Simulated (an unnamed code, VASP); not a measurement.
# GeSe2 in two plane-wave programs

Aim: how closely do two programs agree when they are given the same cell, functional and k mesh? The cell is taken from a series of runs on this material, whose earlier steps may have relaxed, scaled, displaced or heated it; both programs get it as it stands.

Method: plane waves, with VASP 6.6.1 beside it; PBE, in the unnamed code.

**1. The structure**

The cell holds 3 atoms: 1 Ge and 2 Se. Cell: a = 3.605 Å, b = 3.605 Å, c = 30.460 Å, α = 90.0°, β = 90.0°, γ = 120.0°. Vacuum lies along c.

**2. The unnamed code: zone-centre phonons, PBE**

The unnamed code runs on its PAW soft_1 files.

Second derivatives magnify differences that forces hide, and they need a tight electronic threshold.

Contents of input.yaml:

```yaml
crystal:
  lattice:
    - [3.6048155572, 0.0, 0.0]
    - [-1.8024077786, 3.1218618485, 0.0]
    - [0.0, 0.0, 30.46]
  atoms:
    - { symbol: Ge, position: [0.3333333333, 0.6666666667, 0.3282994091] }
    - { symbol: Se, position: [0.6666666667, 0.3333333333, 0.3832655187] }
    - { symbol: Se, position: [0.6666666667, 0.3333333333, 0.2733332995] }
  periodic: [true, true, false]
kpoints:
  mp_grid: { grid: [15, 15, 1] }
hamiltonian:
  xc: pbe
  pseudopotentials: { kind: paw, paw: { folder: soft_1 } }
scf:
  occupations: { method: methfessel_paxton, width: 0.2 }
output:
  eigenvalues: true
phonons:
  method: dfpt
```

Command:

```sh
$ dft run input.yaml --threads 4 --pin off --max-ram 16384MiB --backend cpu --events-out ev --progress --plain --runs-dir out
```

Numbers of over 12 decimals in the logs are rounded to 6 here.

Output:

```text
Warning: crystal.symmetry: narrowed to the stabiliser of the run's FFT grids — unitary ops 12 → 6. A phonons.method: dfpt run fills in the rows of the dynamical matrix that it does not solve by its symmetry operations, which is exact only for operations that map its FFT grids onto themselves: filled in by any other, the frequencies could depend on the order in which like atoms are typed, or, by more than the grids' own error, on where the crystal sits among the grids' points. Excluded: 6 operations. The run can therefore solve more perturbations, solve them on more k-points, or both, and cost more. [rest of the remark cut]
Engine: dft, aarch64-unknown-linux-gnu
Pseudopotentials: kind: paw
Pseudopotential: Ge, paw, valence charge 14, recommended cutoff 420 eV (normal), soft_1/Ge.paw
Pseudopotential: Se, paw, valence charge 16, recommended cutoff 420 eV (normal), soft_1/Se.paw
Functional definition: PBE
  parameter kappa = 0.804
  parameter beta = 0.066725
  exchange = pbe_x(kappa = kappa, mu = beta*pi^2/3)
  correlation = pbe_c(beta = beta)
Crystal: 3 atoms, lattice volume = 342.789 Å³
Basis set: ecut = 420 eV, 6593 PW (Γ), exchange–correlation on 50×50×432 points (8 copies of the dense FFT grid, shifted against one another)
Bands: 28, of which v1, the nominal top of the filled ones, is band 23 counted from 1 (22 counted from 0)
Symmetry: 12 space group operations
k-points: 64 of 225 (irreducible under 2 space group operations, time reversal used)
Non-local potential: Ge, projectors of the file, l = 0: 2, l = 1: 2, l = 2: 3, l = 3: 1
Non-local potential: Se, projectors of the file, l = 0: 2, l = 1: 2, l = 2: 3, l = 3: 1
PAW form: soft (Blöchl's): semilocal exchange-correlation on the pseudo side does not see the compensation charge
PAW one-centre angular grid: Ge, 590 points (default); XC on 64 Gauss nodes
PAW one-centre angular grid: Se, 590 points (default); XC on 64 Gauss nodes
Initial density: superposition of atomic densities (neutral atoms: chi_scale 0, normalization atom)
Initial wavefunctions: pseudopotential atomic-orbital guess
Functional: x = pbe(κ = 0.804, μ = 0.219515), c = pbe(β = 0.066725)
iter 1 solved again at ethr=1.39e-3 eV; its pass at ethr=3.10e-3 eV (dr2=6.39e-1 eV) is discarded
SCF iter   1: F=—  HF=-15232.802941 eV  |F-HF|=—  |Δ(HF+E_count)|=         —  Δρ=1.30e-2  dr2=6.41e-1  ethr=1.39e-3  ⟨swp⟩=1.5  Hψ=12665  notcnv=0
preconditioner: auto → LDOS  [metal: Δε(μ)=0.025 eV  Ē_g=9.583 eV  σ=0.200 eV  W_gap=0.11  n_scr=18 (ndim 8)  ℏωp=8.0 eV  f_vac=0.764  D(μ)=1.47/eV (n_scr^D=8)  β→1.0]
SCF iter   2: F=—  HF=-15232.670983 eV  |F-HF|=—  |Δ(HF+E_count)|=   1.32e-1  S|Δr|=    0.00e0  Δρ=3.87e-3  dr2=6.37e-2  ethr=1.39e-3  ⟨swp⟩=3.3  Hψ=3342  notcnv=0
SCF iter   3: F=—  HF=-15232.655667 eV  |F-HF|=—  |Δ(HF+E_count)|=   1.53e-2  S|Δr|=    0.00e0  Δρ=9.35e-4  dr2=5.01e-3  ethr=1.38e-4  ⟨swp⟩=3.7  Hψ=4849  notcnv=0  defer=9
SCF iter   4: F=—  HF=-15232.652679 eV  |F-HF|=—  |Δ(HF+E_count)|=   2.99e-3  S|Δr|=    0.00e0  Δρ=2.35e-4  dr2=1.59e-4  ethr=1.09e-5  ⟨swp⟩=2.5  Hψ=3397  notcnv=0  defer=9
SCF iter   5: F=—  HF=-15232.652577 eV  |F-HF|=—  |Δ(HF+E_count)|=   1.02e-4  S|Δr|=    0.00e0  Δρ=6.51e-5  dr2=2.04e-5  ethr=3.46e-7  ⟨swp⟩=3.0  Hψ=2969  notcnv=0  defer=9
SCF iter   6: F=—  HF=-15232.652584 eV  |F-HF|=—  |Δ(HF+E_count)|=   6.93e-6  S|Δr|=    0.00e0  Δρ=2.37e-5  dr2=3.60e-6  ethr=4.43e-8  ⟨swp⟩=2.8  Hψ=3403  notcnv=0  defer=9
SCF iter   7: F=—  HF=-15232.652621 eV  |F-HF|=—  |Δ(HF+E_count)|=   3.75e-5  S|Δr|=    0.00e0  Δρ=6.42e-6  dr2=1.07e-7  ethr=7.83e-9  ⟨swp⟩=3.0  Hψ=3769  notcnv=0  defer=9
SCF iter   8: F=—  HF=-15232.652621 eV  |F-HF|=—  |Δ(HF+E_count)|=   2.08e-7  S|Δr|=    0.00e0  Δρ=2.06e-6  dr2=4.89e-8  ethr=2.33e-10  ⟨swp⟩=4.0  Hψ=4265  notcnv=0  defer=9
SCF iter   9: F=—  HF=-15232.652621 eV  |F-HF|=—  |Δ(HF+E_count)|=   2.80e-9  S|Δr|=    0.00e0  Δρ=5.38e-7  dr2=1.96e-9  ethr=1.06e-10  ⟨swp⟩=3.2  Hψ=3610  notcnv=0  defer=9
SCF iter  10: F=—  HF=-15232.652621 eV  |F-HF|=—  |Δ(HF+E_count)|=   2.43e-9  S|Δr|=    0.00e0  Δρ=9.64e-8  dr2=2.66e-11  ethr=4.27e-12  ⟨swp⟩=3.2  Hψ=3330  notcnv=0  defer=9
SCF iter  11: F=-15232.652621 eV  HF=-15232.652621 eV  |F-HF|=5.09e-11  |Δ(HF+E_count)|=  5.91e-10  S|Δr|=    0.00e0  Δρ=1.75e-8  dr2=1.41e-12  ethr=1.00e-12  ⟨swp⟩=13.1  Hψ=11478  notcnv=0
SCF 1 converged in 11 iterations: F = -15232.652621 eV  dr2 = 1.41e-12
  greatest PAW one-centre occupation: 1.000 electrons in one spin orbital (limit 2), on the Se atom at site 1 (counted from 0), in its partial waves of l = 2
DFPT response loops at Γ: preconditioner auto → none (partly filled bands, converged f_vac=0.766); β = 0.50; Broyden in place of MSR1
SCF converged after 11 iterations
Stability not checked: this state was not tested for a lower state beside it, because cold or Methfessel-Paxton smearing, or corrected tetrahedra, fill the levels in a way that the test cannot read (fill_not_monotonic; see scf.lower_state_search)
Free energy (F): -15232.652621 eV
Harris-Foulkes:  -15232.652621 eV  (|F-HF|=5.09e-11)
Internal energy: -15232.661169 eV  (E = F + TS)
E sigma→0 (E₀):  -15232.654758 eV
Entropy (-TS):   0.008547 eV (2.849 meV/atom)
Fermi energy:    -5.693460 eV
--- Per-component energies (eV) ---
  E_band       = -1545.094598
  E_kinetic    = 310.370843
  E_local      = -108083.532102  (includes V_loc(G=0)·N_el)
  E_nonlocal   = -490.568618
  E_hartree    = 53814.954526
  E_xc         = -239.516085
  E_vxc        = -242.692637  (∫ρ·V_xc dr)
  E_paw        = -6273.859125  (= ΣΔE_a)
  E_vpaw       = -668.580276  (= ΣTr[D̂ρ^β])
  E_aug_tail   = -0.000720  (compensation charges beyond the density's cutoff)
  E_ewald      = 45729.490112
  E_smearing   = 0.008547  (= −TS)
  E_closure    = -0.000000  (closes the sum)
  Σ components = -15232.652621   (vs F -15232.652621, Δ=0.00e0)
--- Band table (eV; the first three rows and the last of 64) ---
  k-point 0: bands = [... 19 lower, -6.2804, -6.2804, -5.2440, -5.2419, -5.2419, -1.9177 (-1.9177°), -1.9177 (-1.9177°), -1.8144, ... 1 higher]
  k-point 1: bands = [... 19 lower, -6.8903, -6.3877, -5.5894, -5.2945, -4.8144, -2.0770, -1.8039 (-1.8039°), -1.5301, ... 1 higher]
  k-point 2: bands = [... 19 lower, -7.6050, -6.6598, -6.3092, -5.4373, -4.4706, -2.3204, -1.5351 (-1.5351°), -1.0197, ... 1 higher]
  k-point 63: bands = [... 19 lower, -9.4941, -9.2067, -7.2771, -6.1858, -5.1283, -2.6333, -1.0086, -0.5495, ... 1 higher]
  ° read free of the cell's end (the report's vacuum.weakly_bound_levels)
--- Phonons (Γ-DFPT): 6 representative perturbations + reference, on 64 of 225 k-points (Σ response iterations 25) ---
  ASR residual: 2.497e-5 → 0.000e0 eV/Å²; symmetrization residual: 1.173e-5 eV/Å²
  The last average, over the group as it would stand without the narrowing to the FFT grids, took up to 4.159e-6 eV/Å² of the zone centre's force constants
  ASR residual per site (eV/Å²): 2.50e-5 2.67e-6 1.18e-5
  Γ frequencies (cm⁻¹): -102.29 -102.29 0.00 0.00 0.00 121.82 121.82 173.25 187.11
  non-analytic LO–TO correction: not included (Born effective charges unavailable; polar crystals: no LO–TO splitting at Γ)
```

Run time: 2.3 min. Hardware: 4 threads of Arm Neoverse V1, shared host; peak memory 2.2 GiB.

The column dr2 measures how far the density is from self-consistency, as an energy; F and HF (Harris–Foulkes) agree once it is small.

(Continued in part 2 of 2.)

[Lines on the potential files, build, host, timing and source positions are cut from VASP's logs without a mark.]

[Logs are printed without paths, hosts, clocks, repeated set-up lines and the standing remarks that a program may print on its own settings, such as how far it seeks lower states.]

[Hosts, paths, dates, database ids (printed as entryN), source tags and the programs' standing remarks are cut or masked in the printed files.]

[VASP runs that did not converge can be left out without a line of their own.]
